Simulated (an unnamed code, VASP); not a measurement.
# SiO2 in two plane-wave programs, part 3 of 3

One calculation is typed for both programs; each brings its own data sets. How far apart do they land? The cell is taken from a series of runs on this material, whose earlier steps may have relaxed, scaled, displaced or heated it; both programs get it as it stands.

VASP 6.6.1 and the unnamed code.

So far: The starting structure; the unnamed code: zone-centre phonons, LDA, pair 1; VASP: zone-centre phonons, LDA, pair 1; Differences.

### Step 5. VASP: zone-centre phonons, LDA, pair 2

Level of this step: LDA; plane waves and PAW (Si, O) (VASP).

Second derivatives magnify differences that forces hide, and they need a tight electronic threshold.

The input, INCAR:

```
SYSTEM = SiO2
PREC = Accurate
ENCUT = 600
EDIFF = 1E-08
NELM = 120
ISMEAR = 0
SIGMA = 0.01
LREAL = .FALSE.
ALGO = Normal
GGA = CA
NBANDS = 14
LORBIT = 11
LWAVE = .FALSE.
LCHARG = .FALSE.
ISIF = 2
LDIPOL = .TRUE.
IDIPOL = 3
DIPOL = 0.5 0.5 0.348
LVHAR = .TRUE.
IBRION = 8
LASPH = .TRUE.
GGA_COMPAT = .FALSE.
EFERMI = MIDGAP
NELMDL = -8
KPAR = 2
```

The input, POSCAR:

```
SiO2
1.0
    2.5826657152      0.0000000000      0.0000000000
   -1.2913328576      2.3037537425      0.0000000000
    0.0000000000      0.0000000000     28.7000000000
Si O
1 2
Direct
    0.3315311385      0.6630622771      0.3484320557
    0.6675677640      0.3351355281      0.3857605880
    0.6675677640      0.3351355281      0.3111035234
```

The input, KPOINTS:

```
Automatic mesh
0
Gamma
12 12 1
0 0 0
```

The projector-augmented-wave data sets are Si and O (LDA family, release 64).

Run with:

```console
mpirun -np 2 vasp_std
```

Numbers of over 12 decimals in the logs are rounded to 6 here.

Log:

```text
[... set-up lines as in an earlier step ...]
 entering main loop
       N       E                     dE             d eps       ncg     rms          rms(c)
DAV:   1     0.168840763352E+03    0.16884E+03   -0.64563E+03  1220   0.948E+02
DAV:   2    -0.715685284242E+01   -0.17600E+03   -0.15488E+03  2102   0.206E+02
DAV:   3    -0.248468185050E+02   -0.17690E+02   -0.17557E+02  1546   0.908E+01
DAV:   4    -0.251629456522E+02   -0.31613E+00   -0.31511E+00  1642   0.137E+01
[...]
DAV:  25    -0.228653268456E+02   -0.34036E-07   -0.14323E-10  1274   0.753E-05    0.292E-05
DAV:  26    -0.228653268598E+02   -0.14144E-07    0.83780E-12  1184   0.407E-05    0.564E-06
DAV:  27    -0.228653268688E+02   -0.90172E-08    0.32972E-11  1142   0.348E-05
   1 F= -.22865327E+02 E0= -.22865327E+02  d E =0.000000E+00
 Linear response reoptimize wavefunctions to high precision
DAV:   1    -0.228653268732E+02   -0.43931E-08    0.41599E-11  1100   0.265E-05
DAV:   2    -0.228653268732E+02   -0.21828E-10    0.47576E-11  1244   0.606E-06
 Linear response DOF=           6
 Linear response progress:
[...]
RMM:  11    -0.343705949740E+00    0.18435E-07   -0.98933E-09  2369   0.316E-05    0.437E-06
RMM:  12    -0.343705937439E+00    0.12301E-07   -0.94997E-09  2320   0.444E-05    0.281E-06
RMM:  13    -0.343705939564E+00   -0.21248E-08   -0.55994E-09  2343   0.349E-05    0.199E-06
 first order change of Fermi-energy  -0.14789E+00
 force on displaced ion       2 direction 2 :  -0.000   0.651   0.781
 Linear response progress:
  Degree of freedom:   6/  6
       N       E                     dE             d eps       ncg     rms          rms(c)
RMM:   1    -0.406536745109E+00   -0.40654E+00    0.61384E-01  2962   0.475E+00
RMM:   2    -0.399785094137E+00    0.67517E-02   -0.21476E-02  2203   0.109E+00    0.343E-01
RMM:   3    -0.399425599806E+00    0.35949E-03   -0.87147E-03  2163   0.579E-01    0.153E-01
RMM:   4    -0.399505036432E+00   -0.79437E-04   -0.66379E-04  2225   0.182E-01    0.754E-02
[...]
RMM:  21    -0.400488529361E+00   -0.35943E-07    0.37614E-08  2231   0.252E-05    0.271E-07
RMM:  22    -0.400488575775E+00   -0.46414E-07    0.43399E-08  2237   0.251E-05    0.185E-07
RMM:  23    -0.400488587996E+00   -0.12221E-07    0.40071E-08  2130   0.246E-05    0.906E-08
 first order change of Fermi-energy  -0.18081E+01
 force on displaced ion       2 direction 3 :  -0.000   0.895 -38.342
 Linear response finished
```

Hardware: 2 MPI ranks of Intel Xeon Platinum 8488C (Sapphire Rapids), shared host.

OUTCAR, selected parts (step 5):

```text
  Total       -0.3987523     -2.7168627      0.0801200      0.0000000      0.0000000      0.0000000
  in kB       -3.7413444    -25.4913087      0.7517357      0.0000000      0.0000000      0.0000000
  external PRESSURE =      -9.4936391 kB  Pullay stress =       0.0000000 kB

 POSITION                                       TOTAL-FORCE (eV/Angst)
 -----------------------------------------------------------------------------------
     -0.00000      1.52753     10.00000        -0.000000      0.019521      0.000000
      1.29133      0.77207     11.07133         0.000000     -0.009760      0.080643
      1.29133      0.77207      8.92867         0.000000     -0.009760     -0.080643
 -----------------------------------------------------------------------------------
    total drift:                               -0.000000     -0.000241      0.000096

[... 1 part as in an earlier step ...]

[... 1 further part left out ...]
```

### Step 6. The unnamed code: zone-centre phonons, LDA, pair 2

The same cell, functional (in two slightly different forms) and mesh now go to the unnamed code, which takes its cutoff from its data sets.

The cell is taken from a series of runs on this material, whose earlier steps may have relaxed, scaled, displaced or heated it; both programs get it as it stands.

The input, input.yaml:

```yaml
crystal:
  lattice:
    - [2.5826657152, 0.0, 0.0]
    - [-1.2913328576, 2.3037537425, 0.0]
    - [0.0, 0.0, 28.7]
  atoms:
    - { symbol: Si, position: [0.3315311385, 0.6630622771, 0.3484320557] }
    - { symbol: O, position: [0.667567764, 0.3351355281, 0.385760588] }
    - { symbol: O, position: [0.667567764, 0.3351355281, 0.3111035234] }
  periodic: [true, true, false]
kpoints:
  mp_grid: { grid: [12, 12, 1] }
hamiltonian:
  xc: lda
  pseudopotentials: { kind: paw, paw: { folder: soft_1 }, xc_functional: pbe }
scf:
  occupations: { method: fixed }
output:
  eigenvalues: true
phonons:
  method: dfpt
```

Run with:

```console
dft run input.yaml --threads 4 --pin off --max-ram 16384MiB --backend cpu --events-out ev --progress --plain --runs-dir out
```

Log:

```text
[...]
Crystal: 3 atoms, lattice volume = 170.760 Å³
Basis set: ecut = 420 eV, 3405 PW (Γ), exchange–correlation on 36×36×384 points (8 copies of the dense FFT grid, shifted against one another)
Bands: 12, of which v1, the nominal top of the filled ones, is band 8 counted from 1 (7 counted from 0)
Symmetry: 4 space group operations
[...]
k-point 42: bands = [... 4 lower, -14.2732, -13.2950, -12.1460, -9.0690, -3.6318, -1.2706, 2.4774, 3.7990]
  ° read free of the cell's end (the report's vacuum.weakly_bound_levels)
[...]
ASR residual: 1.975e-4 → 0.000e0 eV/Å²; symmetrization residual: 2.881e-6 eV/Å²
[...]
ASR residual per site (eV/Å²): 1.98e-4 1.88e-4 1.87e-4
  Γ frequencies (cm⁻¹): -321.94 -268.50 0.00 0.00 0.00 396.36 456.32 863.00 885.80
[...]
[key lines of the parts left out:]
SCF converged after 9 iterations
Free energy (F): -1719.623169 eV
Fermi energy:    -8.953658 eV
```

It took 19 s on 4 threads of Arm Neoverse V1, shared host; peak memory 0.55 GiB.

### Step 7. Differences

The two programs side by side:

| quantity | unnamed code | VASP | difference |
| --- | --- | --- | --- |
| frequency 3 of the sorted lists (cm⁻¹) | 0.0 | -146.6 | +146.6 |

That frequency is where the two lists differ most. Here are all the zone-centre modes by rising frequency (cm⁻¹; imaginary ones negative). Three are rigid translations and should lie at zero:

| program | modes |
| --- | --- |
| unnamed code | -321.9, -268.5, 0.0, 0.0, 0.0, 396.4, 456.3, 863.0, 885.8 |
| VASP | -315.5, -259.7, -146.6, -0.2, -0.1, 404.7, 464.5, 862.3, 959.3 |

Not compared: the zone-centre modes one by one (VASP has an acoustic mode far from zero). Where the cell holds vacuum, a pressure given here is an average over it and none of the material.

### Step 8. Results

```
difference in frequency 3 of the sorted lists (zone-centre phonons, LDA, pair 1) : 147 cm⁻¹
difference in frequency 3 of the sorted lists (zone-centre phonons, LDA, pair 2) : 147 cm⁻¹
```

In words: The difference in frequency 3 of the sorted lists is 147 cm⁻¹ (zone-centre phonons, LDA, pair 1). What causes the difference of the zone-centre phonons, LDA, pair 1 pair stays open here. What causes the difference of the zone-centre phonons, LDA, pair 2 pair stays open here. How closely two codes agree says nothing of how well the functional describes the real material.

### A fault in the set-up: the dipole correction in a response run

Step 3, named below, is in an earlier part.

The input of VASP's phonon run in step 5 combines linear response (IBRION = 8) with the dipole correction (LDIPOL). VASP doesn't warn of that, but in this version the combination can spoil the modes that move atoms along the normal. The modes show it: a free slab can be moved in any direction at no cost, so three of them must be zero, yet only two lie within 10 cm⁻¹ of zero.

The rerun leaves the dipole correction out. Changes to INCAR:

```diff
-LDIPOL = .TRUE.
-IDIPOL = 3
-DIPOL = 0.5 0.5 0.348
-LVHAR = .TRUE.
-KPAR = 2
+KPAR = 4
```

KPAR shares the k points among the ranks. The runs of the test:

| run | LDIPOL |
| --- | --- |
| first run | on |
| rerun | off |
| finite displacements | on |

The modes in cm⁻¹, with imaginary ones negative and each column sorted, so that a row need not be the same vibration throughout:

| no. | first run | rerun | finite displacements | unnamed code, unchanged |
| --- | --- | --- | --- | --- |
| 1 | -315.5 | -315.5 | -317.2 | -321.9 |
| 2 | -259.7 | -259.7 | -261.5 | -268.5 |
| 3 | -146.6 | -0.2 | -0.2 | 0.0 |
| 4 | -0.2 | -0.1 | -0.1 | 0.0 |
| 5 | -0.1 | 0.0 | 0.0 | 0.0 |
| 6 | 404.7 | 404.7 | 404.6 | 396.4 |
| 7 | 464.5 | 464.5 | 464.6 | 456.3 |
| 8 | 862.3 | 861.3 | 861.4 | 863.0 |
| 9 | 959.3 | 875.3 | 880.7 | 885.8 |

Finite displacements (IBRION = 6) are an independent check, and do work with the dipole correction. Row by row, the rerun and that check differ by at most 5.4 cm⁻¹. The first run was on 2 MPI ranks of Intel Xeon Platinum 8488C (Sapphire Rapids), shared host. The new runs used another build of VASP 6.6.1, on 4 MPI ranks of AMD EPYC (Zen 4) in a virtual machine, shared host.

Other runs of this study shared this setting, and were rerun too (modes are numbered from the lowest):

| run | quantity | first | rerun |
| --- | --- | --- | --- |
| LDA phonon run, first cell vector 2.660 Å (step 3) | mode 3 (cm⁻¹) | -146.6 | -0.2 |
|  | mode 9 (cm⁻¹) | 959.0 | 875.0 |

Row by row, the first run and the rerun differ most at no. 3 (-146.6 against -0.2 cm⁻¹) and no. 9 (959.3 against 875.3 cm⁻¹). Row by row, the rerun and the unnamed code differ most at no. 2 (-259.7 against -268.5 cm⁻¹), no. 6 (404.7 against 396.4 cm⁻¹) and no. 9 (875.3 against 885.8 cm⁻¹). These values supersede the first ones. Other numbers and conclusions above still rest on the first settings, and may be off too.

[Lines on the potential files, build, host, timing and source positions are cut from VASP's logs without a mark.]

[Logs are printed without paths, hosts, clocks, repeated set-up lines and the standing remarks that a program may print on its own settings, such as how far it seeks lower states.]

[Hosts, paths, dates, database ids (printed as entryN), source tags and the programs' standing remarks are cut or masked in the printed files.]

[VASP runs that did not converge can be left out without a line of their own.]
